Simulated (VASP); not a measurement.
# MoS2 (P6_3/mmc) in VASP: further runs

The runs below take MoS2 through G0W0 quasiparticle levels, equation of state, with PBE, PBE+D3(BJ).

All numbers are computed with VASP 6.6.1; they aren't measurements. Logs are shortened: lines on timing, memory, paths and dates and some standing lists are left out, and cuts for length are marked.

## Step 1: The crystal as given

The structure is hexagonal, space group P6_3/mmc (No. 194). Conventional cell: a = 3.169 Å, b = 3.169 Å, c = 12.324 Å, α = 90.00°, β = 90.00°, γ = 120.00°. Mo (site symmetry -6m2) is surrounded by 6 S at 2.41 Å. Around S (site symmetry 3m) lie 3 Mo at 2.41 Å.

## Step 2: G0W0 quasiparticle levels, PBE

POSCAR

```
MoS2
1.0
    3.1690000000      0.0000000000      0.0000000000
   -1.5845000000      2.7444345046      0.0000000000
    0.0000000000      0.0000000000     12.3240000000
Mo S
2 4
Direct
    0.6666666667      0.3333333333      0.7500000000
    0.3333333333      0.6666666667      0.2500000000
    0.6666666667      0.3333333333      0.3770000000
    0.3333333333      0.6666666667      0.8770000000
    0.6666666667      0.3333333333      0.1230000000
    0.3333333333      0.6666666667      0.6230000000
```

INCAR.step1

```
SYSTEM = MoS2
  ALGO = Fast
  EDIFF = 1E-8
  ENCUT = 500
  GGA = PE
  ISMEAR = 0
  KPAR = 4
  LASPH = .True.
  LCHARG = .False.
  LREAL = .False.
  LWAVE = .True.
  NELM = 100
  PREC = Accurate
  SIGMA = 0.01
```

INCAR.step2

```
SYSTEM = MoS2
  ALGO = Exact
  EDIFF = 1E-8
  ENCUT = 500
  GGA = PE
  ISMEAR = 0
  ISTART = 1
  KPAR = 4
  LASPH = .True.
  LCHARG = .False.
  LOPTICS = .True.
  LREAL = .False.
  LWAVE = .True.
  NBANDS = 346
  NELM = 1
  PREC = Accurate
  SIGMA = 0.01
```

INCAR.step3

```
SYSTEM = MoS2
  ALGO = EVGW0
  EDIFF = 1E-8
  ENCUT = 500
  ENCUTGW = 120
  GGA = PE
  ISMEAR = 0
  ISTART = 1
  KPAR = 4
  LASPH = .True.
  LCHARG = .False.
  LREAL = .False.
  LWAVE = .False.
  NBANDS = 346
  NBANDSGW = 34
  NELMGW = 1
  NOMEGA = 50
  PREC = Accurate
  PRECFOCK = Fast
  SIGMA = 0.01
```

KPOINTS

```
k-points
0
Gamma
  4 4 1
  0 0 0
```

Potentials or basis: VASP PAW PBE potentials, release 64 (Mo_sv_GW, S_GW).

Started as:

```
cat potpaw_PBE.64/Mo_sv_GW/POTCAR potpaw_PBE.64/S_GW/POTCAR > POTCAR
cp INCAR.step1 INCAR
mpirun -np 4 vasp_std > vasp.out
cp INCAR.step2 INCAR
mpirun -np 4 vasp_std > vasp.out
cp INCAR.step3 INCAR
mpirun -np 4 vasp_std > vasp.out
```

OUTCAR:

```text
SYSTEM = MoS2
   EDIFF = 1E-8
   ENCUT = 500
   ENCUTGW = 120
   GGA = PE
   ISMEAR = 0
   ISTART = 1
   LASPH = .True.
   LREAL = .False.
   NELMGW = 1
   PREC = Accurate
   PRECFOCK = Fast

 ion  position               nearest neighbor table
   1  0.667  0.333  0.750-   4 2.41   6 2.41   4 2.41   6 2.41   4 2.41   6 2.41
   2  0.333  0.667  0.250-   3 2.41   5 2.41   3 2.41   5 2.41   3 2.41   5 2.41
   3  0.667  0.333  0.377-   2 2.41   2 2.41   2 2.41
   4  0.333  0.667  0.877-   1 2.41   1 2.41   1 2.41
   5  0.667  0.333  0.123-   2 2.41   2 2.41   2 2.41
   6  0.333  0.667  0.623-   1 2.41   1 2.41   1 2.41

  LATTYP: Found a hexagonal cell.
 ALAT       =     3.1690000000
 C/A-ratio  =     3.8889239508

  Lattice vectors:

 A1 = (   3.1690000000,   0.0000000000,   0.0000000000)
 A2 = (  -1.5845000000,   2.7444345046,   0.0000000000)
 A3 = (   0.0000000000,   0.0000000000,  12.3240000000)

Analysis of symmetry for initial positions (statically):
=====================================================================
 Subroutine PRICEL returns:
 Original cell was already a primitive cell.

 Routine SETGRP: Setting up the symmetry group for a
 hexagonal supercell.

 Subroutine GETGRP returns: Found 24 space group operations
 (whereof 12 operations were pure point group operations)
 out of a pool of 24 trial point group operations.

The static configuration has the point symmetry D_3d.
 The point group associated with its full space group is D_6h.

Analysis of symmetry for dynamics (positions and initial velocities):
=====================================================================
 Subroutine PRICEL returns:
 Original cell was already a primitive cell.

 Routine SETGRP: Setting up the symmetry group for a
 hexagonal supercell.

 Subroutine GETGRP returns: Found 24 space group operations
 (whereof 12 operations were pure point group operations)
 out of a pool of 24 trial point group operations.

The dynamic configuration has the point symmetry D_3d.
 The point group associated with its full space group is D_6h.

 Subroutine INISYM returns: Found 24 space group operations
 (whereof 12 operations are pure point group operations),
 and found     1 'primitive' translations

----------------------------------------------------------------------------------------

                                     Primitive cell

  volume of cell :     107.1832

  direct lattice vectors                    reciprocal lattice vectors
     3.169000000  0.000000000  0.000000000     0.315556958  0.182186895  0.000000000
    -1.584500000  2.744434505  0.000000000     0.000000000  0.364373789  0.000000000
     0.000000000  0.000000000 12.324000000     0.000000000  0.000000000  0.081142486

  length of vectors
     3.169000000  3.169000000 12.324000000     0.364373789  0.364373789  0.081142486

  position of ions in fractional coordinates (direct lattice)
     0.666666667  0.333333333  0.750000000
     0.333333333  0.666666667  0.250000000
     0.666666667  0.333333333  0.377000000
     0.333333333  0.666666667  0.877000000
     0.666666667  0.333333333  0.123000000
     0.333333333  0.666666667  0.623000000

  ion indices of the primitive-cell ions
   primitive index   ion index
                 1           1
                 2           2
                 3           3
                 4           4
                 5           5
                 6           6

----------------------------------------------------------------------------------------

 KPOINTS: k-points

Automatic generation of k-mesh.
 Grid dimensions read from file:
 generate k-points for:    4    4    1

 Generating k-lattice:

  Cartesian coordinates                     Fractional coordinates (reciprocal lattice)
     0.078889240  0.045546724  0.000000000     0.250000000 -0.000000000  0.000000000
     0.000000000  0.091093447  0.000000000     0.000000000  0.250000000  0.000000000
     0.000000000  0.000000000  0.081142486     0.000000000  0.000000000  1.000000000

  Length of vectors
     0.091093447  0.091093447  0.081142486

  Shift w.r.t. Gamma in fractional coordinates (k-lattice)
     0.000000000  0.000000000  0.000000000

 Subroutine IBZKPT returns following result:
 ===========================================

 Found      4 irreducible k-points:

 Following reciprocal coordinates:
            Coordinates               Weight
  0.000000  0.000000  0.000000      1.000000
  0.250000  0.000000  0.000000      6.000000
  0.500000  0.000000  0.000000      3.000000
  0.250000  0.250000  0.000000      6.000000
   k-points           NKPTS =      4   k-points in BZ     NKDIM =     16   number of bands    NBANDS=    346
   number of dos      NEDOS =    301   number of ions     NIONS =      6
   total plane-waves  NPLWV =  51840
   dimension x,y,z NGX =    24 NGY =   24 NGZ =   90
   dimension x,y,z NGXF=    48 NGYF=   48 NGZF=  180
   ions per type =               2   4
[... 41 lines left out ...]
   NKREDX  =     1    reduce k-point grid by
   NKREDY  =     1    reduce k-point grid by
   NKREDZ  =     1    reduce k-point grid by
   AEXX    =    1.0000 exact exchange contribution
   HFSCREEN=    0.0000 screening length (either q_TF or 0.3 A-1)
   HFSCREENC=   0.0000 screening length for correlation (either q_TF or 0.3 A-1)
   ENCUTFOCK=  -1.0 apply spherical cutoff to Coloumb kernel
   IVDW    =     0    specifies the selected vdW correction
   LEPSILON=     F    determine dielectric tensor
   LRPA    =     F    only Hartree local field effects (RPA)
   LRPAFORCE           =     F    calculate RPA forces
   ENCUTGW             = 120.0    cutoff for response function in eV
   ENCUTGWSOFT         =  96.0    soft cutoff for Coulomb kernel in GW response function in eV
   ENCUTLF             =  -1.0    cutoff for local field effects
   NELMGW              =     1    number of iterations in solving QP/BSE equation
   NELMHF              =     1    number of iterations in the inner HF iteration
   NKREDLFX            =     1    NKREDLFY  =   1   NKREDLFZ  =   1
 non-spin polarized calculation
 Gauss-broadening in eV      SIGMA  =   0.01
  energy-cutoff  :      500.00
  volume of cell :      107.18
 maximum number of plane-waves:      2739
 NGX is ok and might be reduce to    24
  NGX = 14; NGY = 14; NGZ = 54
   NGX = 11   NGY = 11   NGZ = 45
 maximum number of plane-waves:       327
 NGX is ok and might be reduce to    14

 QP shifts <psi_nk| G(iteration)W_0 |psi_nk>: iteration 1
 for sc-GW calculations column KS-energies equals QP-energies in previous step
 and V_xc(KS)=  KS-energies - (<T + V_ion + V_H > + <T+V_H+V_ion>^1  + <V_x>^1)

 k-point   1 :       0.0000    0.0000    0.0000
  band No.  KS-energies  QP-energies   sigma(KS)   V_xc(KS)     V^pw_x(r,r')   Z            occupation Imag(sigma)

      1     -54.0524     -54.7074     -24.4705     -23.4053     -39.1987       0.6149       2.0000       2.2902
      2     -54.0524     -54.7074     -24.4705     -23.4053     -39.1987       0.6149       2.0000       2.2902
      3     -28.1905     -28.6324     -22.9578     -22.2811     -32.6782       0.6529       2.0000       1.6146
      4     -28.1905     -28.6324     -22.9578     -22.2811     -32.6782       0.6529       2.0000       1.6146
      5     -27.9778     -28.3835     -23.1362     -22.5119     -32.6250       0.6498       2.0000       1.3274
      6     -27.9778     -28.3835     -23.1362     -22.5119     -32.6250       0.6498       2.0000       1.3274
[... 26 lines left out ...]
     33       9.8993      10.4222     -14.9583     -15.6574     -10.8557       0.7479       0.0000      -0.3246
     34       9.8993      10.4222     -14.9583     -15.6574     -10.8557       0.7479       0.0000      -0.3246

 k-point   2 :       0.2500    0.0000    0.0000
  band No.  KS-energies  QP-energies   sigma(KS)   V_xc(KS)     V^pw_x(r,r')   Z            occupation Imag(sigma)

      1     -54.0326     -54.6940     -24.4904     -23.4210     -39.1966       0.6184       2.0000       2.2834
      2     -54.0326     -54.6940     -24.4904     -23.4210     -39.1966       0.6184       2.0000       2.2834
      3     -28.1743     -28.5722     -22.9411     -22.3285     -32.6318       0.6495       2.0000       1.5016
      4     -28.1743     -28.5722     -22.9411     -22.3285     -32.6318       0.6495       2.0000       1.5016
      5     -28.1511     -28.5987     -23.0089     -22.3249     -32.6888       0.6544       2.0000       1.5601
      6     -28.1511     -28.5987     -23.0089     -22.3249     -32.6888       0.6544       2.0000       1.5601
[... 26 lines left out ...]
     33      10.4762      11.1394     -15.4004     -16.2871     -10.8610       0.7479       0.0000      -0.3568
     34      10.7109      11.3907     -15.5769     -16.4869     -10.9454       0.7470       0.0000      -0.3780

 k-point   3 :       0.5000    0.0000    0.0000
  band No.  KS-energies  QP-energies   sigma(KS)   V_xc(KS)     V^pw_x(r,r')   Z            occupation Imag(sigma)

      1     -54.0128     -54.6821     -24.5105     -23.4368     -39.1943       0.6234       2.0000       2.2761
      2     -54.0128     -54.6821     -24.5105     -23.4368     -39.1943       0.6234       2.0000       2.2761
      3     -28.3650     -28.7535     -22.7559     -22.1569     -32.6477       0.6486       2.0000       1.6684
      4     -28.3650     -28.7535     -22.7559     -22.1569     -32.6477       0.6486       2.0000       1.6684
      5     -28.1114     -28.5658     -23.0609     -22.3693     -32.6947       0.6571       2.0000       1.5043
      6     -28.1114     -28.5658     -23.0609     -22.3693     -32.6947       0.6571       2.0000       1.5043
[... 26 lines left out ...]
     33      11.2224      11.8287     -14.7054     -15.5039      -9.8584       0.7592       0.0000      -0.3850
     34      11.3255      12.0583     -15.8409     -16.8248     -10.9165       0.7448       0.0000      -0.4459

 k-point   4 :       0.2500    0.2500    0.0000
  band No.  KS-energies  QP-energies   sigma(KS)   V_xc(KS)     V^pw_x(r,r')   Z            occupation Imag(sigma)

      1     -54.0128     -54.6797     -24.5098     -23.4368     -39.1945       0.6215       2.0000       2.2767
      2     -54.0128     -54.6797     -24.5098     -23.4368     -39.1945       0.6215       2.0000       2.2767
      3     -28.2939     -28.6856     -22.8248     -22.2221     -32.6358       0.6498       2.0000       1.6031
      4     -28.2939     -28.6856     -22.8248     -22.2221     -32.6358       0.6498       2.0000       1.6031
      5     -28.1410     -28.5428     -22.9836     -22.3652     -32.6396       0.6496       2.0000       1.4641
      6     -28.1410     -28.5428     -22.9836     -22.3652     -32.6396       0.6496       2.0000       1.4641
[... 26 lines left out ...]
     33      11.1035      11.8037     -15.8039     -16.7397     -10.6983       0.7482       0.0000      -0.4211
     34      11.8013      12.5602     -16.3434     -17.3561     -11.0352       0.7494       0.0000      -0.4937
```

It took 2.3 min on 4 MPI ranks of AMD EPYC 9R45 (Zen 5), shared host; peak memory 1.1 GiB.

What came out:

| Property | Result |
| --- | --- |
| Band gap on the k mesh, mean-field level | 1.21 eV, indirect (least direct gap 2.10 eV) |
| Quasiparticle gap | 1.74 eV |
| Least direct quasiparticle gap | 2.71 eV |

Caveat: the k mesh is coarse (spacing up to 0.57 Å⁻¹), so the values aren't converged; screening cutoff and mesh are small and nothing is extrapolated, so the quasiparticle values aren't converged; an odd mesh through Γ misses points on the zone boundary, where band edges often lie; this functional lacks dispersion, which binds the layers, so the pressure and a relaxed spacing across them are unreliable.

## Step 3: Equation of state, PBE+D3(BJ), 16.61 Å³/atom (a relaxed cell with its volume scaled by 0.96)

INCAR

```
SYSTEM = MoS2
  PREC = Accurate
  ENCUT = 520
  EDIFF = 1E-6
  ISMEAR = 0
  SIGMA = 0.02
  LREAL = .False.
  LASPH = .True.
  NELM = 100
  ALGO = Normal
  ISIF = 2
  LWAVE = .False.
  LCHARG = .False.
  GGA = PE
  IVDW = 12
  KPAR = 2
```

KPOINTS

```
Automatic mesh
0
Gamma
  8 8 4
  0 0 0
```

POSCAR

```
MoS2                                    
1.0
    3.1062414483      0.0000000000     -0.0000000000
   -1.5531207242      2.6900840045      0.0000000000
   -0.0000000000      0.0000000000     11.9242666579
  Mo              S             
     2     4
Direct
     0.6666666667000030    0.3333333332999970    0.7500000000000000
     0.3333333332999970    0.6666666667000030    0.2500000000000000
     0.6666666667000030    0.3333333332999970    0.3794849921560321
     0.3333333332999970    0.6666666667000030    0.8794849921560323
     0.6666666667000030    0.3333333332999970    0.1205150078439678
     0.3333333332999970    0.6666666667000030    0.6205150078439677
```

Potentials or basis: VASP PAW PBE potentials, release 64 (Mo_sv, S).

Started as:

```
cat potpaw_PBE.64/Mo_sv/POTCAR potpaw_PBE.64/S/POTCAR > POTCAR
mpirun -np 2 vasp_std > vasp.out
```

Run time: 30 s. Hardware: 2 MPI ranks of AMD EPYC 9R45 (Zen 5), shared host; peak memory 0.23 GiB.

The run converged. Its results:

| Quantity | Value |
| --- | --- |
| Free energy | -46.0820 eV |
| Pressure | 6.9 GPa |
| Largest force | 0.698 eV/Å |
| Band gap on the k mesh | 0.86 eV, indirect (least direct gap 2.09 eV) |
| Dispersion energy per atom | -0.457 eV |

## Step 4: Equation of state, PBE+D3(BJ), 16.95 Å³/atom (a relaxed cell with its volume scaled by 0.98)

INCAR is that of step 3.

KPOINTS is that of step 3.

POSCAR: that of step 3 with these lines changed.

```diff
@@ -2,5 +2,5 @@
 1.0
-    3.1062414483      0.0000000000     -0.0000000000
-   -1.5531207242      2.6900840045      0.0000000000
-   -0.0000000000      0.0000000000     11.9242666579
+    3.1276644801      0.0000000000     -0.0000000000
+   -1.5638322400      2.7086368943      0.0000000000
+   -0.0000000000      0.0000000000     12.0065055784
   Mo              S
```

Started as:

```
cat potpaw_PBE.64/Mo_sv/POTCAR potpaw_PBE.64/S/POTCAR > POTCAR
mpirun -np 2 vasp_std > vasp.out
```

Wall time 30 s (2 MPI ranks of AMD EPYC 9R45 (Zen 5), shared host); peak memory 0.23 GiB.

Results (log left out):

* Free energy: -46.1485 eV
* Pressure: 3.3 GPa
* Largest force: 0.337 eV/Å
* Band gap on the k mesh: 0.88 eV, indirect (least direct gap 2.03 eV)
* Dispersion energy per atom: -0.447 eV

## Step 5: Equation of state, PBE+D3(BJ), 17.30 Å³/atom

INCAR is that of step 4.

KPOINTS is that of step 4.

POSCAR: that of step 4 with these lines changed.

```diff
@@ -2,5 +2,5 @@
 1.0
-    3.1276644801      0.0000000000     -0.0000000000
-   -1.5638322400      2.7086368943      0.0000000000
-   -0.0000000000      0.0000000000     12.0065055784
+    3.1487979893      0.0000000000     -0.0000000000
+   -1.5743989946      2.7269390501      0.0000000000
+   -0.0000000000      0.0000000000     12.0876330770
   Mo              S
```

Started as:

```
cat potpaw_PBE.64/Mo_sv/POTCAR potpaw_PBE.64/S/POTCAR > POTCAR
mpirun -np 2 vasp_std > vasp.out
```

Run time: 31 s. Hardware: 2 MPI ranks of AMD EPYC 9R45 (Zen 5), shared host; peak memory 0.23 GiB.

Results (log left out):

```
Free energy                : -46.1700 eV
Pressure                   : 0.0 GPa
Largest force              : 0.003 eV/Å
Band gap on the k mesh     : 0.90 eV, indirect (least direct gap 1.98 eV)
Dispersion energy per atom : -0.438 eV
```

## Step 6: Equation of state, PBE+D3(BJ), 17.64 Å³/atom (a relaxed cell with its volume scaled by 1.02)

INCAR is that of step 5.

KPOINTS is that of step 5.

POSCAR: that of step 5 with these lines changed.

```diff
@@ -2,5 +2,5 @@
 1.0
-    3.1487979893      0.0000000000     -0.0000000000
-   -1.5743989946      2.7269390501      0.0000000000
-   -0.0000000000      0.0000000000     12.0876330770
+    3.1696515638      0.0000000000     -0.0000000000
+   -1.5848257819      2.7449987754      0.0000000000
+   -0.0000000000      0.0000000000     12.1676859602
   Mo              S
```

Potentials or basis: VASP PAW PBE potentials, release 64 (Mo_sv, S).

Started as:

```
cat potpaw_PBE.64/Mo_sv/POTCAR potpaw_PBE.64/S/POTCAR > POTCAR
mpirun -np 2 vasp_std > vasp.out
```

It took 31 s on 2 MPI ranks of AMD EPYC 9R45 (Zen 5), shared host; peak memory 0.23 GiB.

The run converged. Its results:

```
Free energy                : -46.1512 eV
Pressure                   : -3.0 GPa
Largest force              : 0.306 eV/Å
Band gap on the k mesh     : 0.92 eV, indirect (least direct gap 1.92 eV)
Dispersion energy per atom : -0.429 eV
```

## Step 7: Equation of state, PBE+D3(BJ), 17.99 Å³/atom (a relaxed cell with its volume scaled by 1.04)

INCAR is that of step 6.

KPOINTS is that of step 6.

POSCAR: that of step 6 with these lines changed.

```diff
@@ -2,5 +2,5 @@
 1.0
-    3.1696515638      0.0000000000     -0.0000000000
-   -1.5848257819      2.7449987754      0.0000000000
-   -0.0000000000      0.0000000000     12.1676859602
+    3.1902342936      0.0000000000     -0.0000000000
+   -1.5951171468      2.7628239423      0.0000000000
+   -0.0000000000      0.0000000000     12.2466991219
   Mo              S
```

Started as:

```
cat potpaw_PBE.64/Mo_sv/POTCAR potpaw_PBE.64/S/POTCAR > POTCAR
mpirun -np 2 vasp_std > vasp.out
```

Wall time 32 s (2 MPI ranks of AMD EPYC 9R45 (Zen 5), shared host); peak memory 0.24 GiB.

Results (log left out):

| Property | Result |
| --- | --- |
| Free energy | -46.0962 eV |
| Pressure | -5.6 GPa |
| Largest force | 0.592 eV/Å |
| Band gap on the k mesh | 0.93 eV, indirect (least direct gap 1.87 eV) |
| Dispersion energy per atom | -0.420 eV |

## Step 8: Equation of state, PBE+D3(BJ)

This run uses another cell than the first one, of 17.30 Å³/atom, 0.968 times its volume.

This step only gathers the single runs of the series.

What came out:

* Equilibrium volume: 17.30 Å³/atom
* Bulk modulus at fixed shape and positions: 155 GPa
* Pressure derivative of the bulk modulus: 4.4 (rough: it moves with the points fitted)

Energy against volume, from the lowest point:
| volume (Å³/atom) | energy (meV/atom) |
| --- | --- |
| 16.607 | 14.67 |
| 16.953 | 3.58 |
| 17.299 | 0.00 |
| 17.645 | 3.14 |
| 17.991 | 12.31 |

Caveat: the cell was scaled at fixed shape and fractional positions, which overstates the stiffness of a crystal with free parameters, most of all of layers and chains.

## Step 9: The reference run

An earlier run on the cell as given: functional PBEsol; potentials or basis VASP PAW PBE potentials, release 64 (Mo_sv, S); cutoff 520 eV; k mesh 10 × 10 × 3; occupations fermi-dirac, width 0.05 eV; no spin polarisation.

- Pressure: -3.0 GPa
- Largest force: 0.312 eV/Å
- Band gap on the k mesh: 0.90 eV, indirect (least direct gap 1.87 eV)

Checking the settings:

There is a warning in the output of one of the VASP runs behind these results (MoS2, GW on PBE, 4×4×1 mesh):

```
Automatic setting of frequency mesh for GW failed. Frequency mesh
properly not suitable for determining QP energies. Consider
increasing number of kpoints.
```

The frequency grid, with NOMEGA = 50 and OMEGAMAX left to VASP, is too coarse for a Kohn–Sham gap of 1.21 eV. By default VASP stretches the grid to reach the deepest valence level, and Mo_sv_GW holds deep semicore states, so few points are left for the transitions near the gap. The warning speaks of k-points, but it appears when OMEGAMAX/NOMEGA is more than about half the Kohn–Sham gap, and a denser frequency grid ends it on the same k mesh.

The run was repeated with these lines in the INCAR, all else as before:

```
NOMEGA = 96
OMEGAMAX = 30
```

The warning no longer appears. A third run, with NOMEGA = 192, tests whether that is enough.

|  | first run | second run | third run |
| --- | --- | --- | --- |
| quasiparticle gap (eV) | 1.74 | 1.62 | 1.61 |
| least direct quasiparticle gap (eV) | 2.71 | 2.59 | 2.58 |

The coarse grid made the gap 0.12 eV wider than the second run's. Refining further moves it by only 0.01 eV, so about 1.61 eV is the value to keep from these settings. The k mesh, the bands and the response cutoff are unchanged, so this says nothing about their convergence.

All runs used VASP 6.6.1, the later ones in a build with local bug fixes that don't change this comparison. The second took 25 min on one core of an Intel Xeon Platinum 8375C, on a shared host.
